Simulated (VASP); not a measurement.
The system is Dy2H.

```
Dy H
1.0
     5.81433    0.00000    0.00000
     0.00000    5.81433    0.00000
     0.00000    0.00000    3.61688
Dy H
4 2
Direct
  0.25403 0.75403 0.94817
  0.74597 0.24597 0.94817
  0.24597 0.25403 0.94817
  0.75403 0.74597 0.94817
  0.50000 0.00000 0.74300
  0.00000 0.50000 0.74300
```

The cell was built from a structure type or drawn by symmetry, and may not be a known phase.

* Program: VASP 6.6.1
* Task: relaxation of cell and atoms
* Functional: PBE
* Potentials or basis: VASP PAW PBE potentials, release 64 (Dy_3, H), 4f in core
* Cutoff: 500 eV
* k mesh: 3 × 3 × 5
* Occupations: gaussian, width 0.2 eV
* Spin: no spin polarisation

At the start: pressure 9.2 GPa; volume 20.38 Å³/atom.

Q: Where does the relaxation end?

A: Over 11 steps the energy falls by 256.8 meV/atom and the volume is 23.86 Å³/atom (+17.1 %); space group P4mm (No. 99, to 0.1 Å) before, P4/mmm (No. 123, to 0.1 Å).

Step by step:
| step | energy change (eV) | largest force (eV/Å) | pressure (GPa) | volume (Å³) |
| --- | --- | --- | --- | --- |
| 1 | 0.0000 | 0.1127 | 9.23 | 122.27 |
| 2 | -1.1314 | 0.4282 | -0.64 | 143.60 |
| 3 | -1.1345 | 0.4408 | -1.05 | 145.02 |
| 4 | -1.1939 | 0.4318 | -0.51 | 142.43 |
| 5 | -1.2539 | 0.3935 | 0.92 | 136.43 |
| 6 | -1.3116 | 0.3765 | 0.48 | 138.11 |
| 7 | -1.4136 | 0.2486 | -0.71 | 143.21 |
| 8 | -1.4696 | 0.1909 | -0.35 | 142.63 |
| 9 | -1.5306 | 0.0728 | 0.38 | 141.42 |
| 10 | -1.5350 | 0.0361 | 0.63 | 140.98 |
| 11 | -1.5409 | 0.0143 | 0.10 | 143.14 |

Final structure:
```yaml
crystal:
  lattice:
    - [6.46021, 0.00000, 0.00000]
    - [0.00000, 6.46021, 0.00000]
    - [0.00000, 0.00000, 3.42977]
  atoms:
    - { symbol: Dy, position: [0.24984, 0.74984, 0.88159] }
    - { symbol: Dy, position: [0.75016, 0.25016, 0.88159] }
    - { symbol: Dy, position: [0.25016, 0.24984, 0.88159] }
    - { symbol: Dy, position: [0.74984, 0.75016, 0.88159] }
    - { symbol: H, position: [0.50000, 0.00000, 0.87616] }
    - { symbol: H, position: [0.00000, 0.50000, 0.87616] }
```

Caveat: the k points lie up to 0.37 Å⁻¹ apart in the final cell; the electronic state changed during the relaxation; the volume moved by over 15 % at a fixed basis, so the end points are rough; the highest band isn't always empty, so the run may have too few bands.

Cost: the PBE cell relaxation behind this (6 atoms in its input) took 2.1 min on one MPI rank of Intel Xeon 6975P-C (Granite Rapids). Command: `mpirun -np 1 vasp_std > vasp.out`. The host was shared with other jobs.

A second look at the settings:

The output of the VASP run above holds a warning:

```
Your highest band is occupied at some k-points! Unless you are
performing a calculation for an insulator or semiconductor, without
unoccupied bands, you have included TOO FEW BANDS!! Please increase
the parameter NBANDS in file INCAR to ensure that the highest band
is unoccupied at all k-points. It is always recommended to include
a few unoccupied bands to accelerate the convergence of
molecular-dynamics runs (even for insulators or semiconductors),
since the presence of unoccupied bands improves wavefunction
prediction and helps to suppress 'band-crossings'.
```

With 23 bands the highest one wasn't always empty. A run without an empty band can't tell whether further states should be occupied, and if they should, its results are off.

The run was repeated with this line in the INCAR, all else as before:

```
NBANDS = 33
```

The warning no longer appears.

|  | first run | second run |
| --- | --- | --- |
| relaxed volume per atom (Å³) | 23.86 | 23.56 |
| relaxed length of the first cell vector (Å) | 6.460 | 6.448 |
| relaxed length of the third cell vector (Å) | 3.430 | 3.400 |

With the change the relaxed volume per atom shrinks by 0.30 Å³ (1.3 %). A relaxation stops anywhere within its force threshold, so in a soft cell part of that change may come from there. As far as this setting goes, the second run's values are the better ones. But the second run ends far from its input cell, whose plane waves it kept, so it should be relaxed again from there. The other settings and the input cell are as before, and weren't tested. The table's cell vectors are those of the input file, which needn't be the axes named or drawn above.

Both runs used VASP 6.6.1, the later one in a build with local bug fixes that don't change this comparison. The second took 159 s on one core of an Intel Xeon 6975P-C, on a shared host.
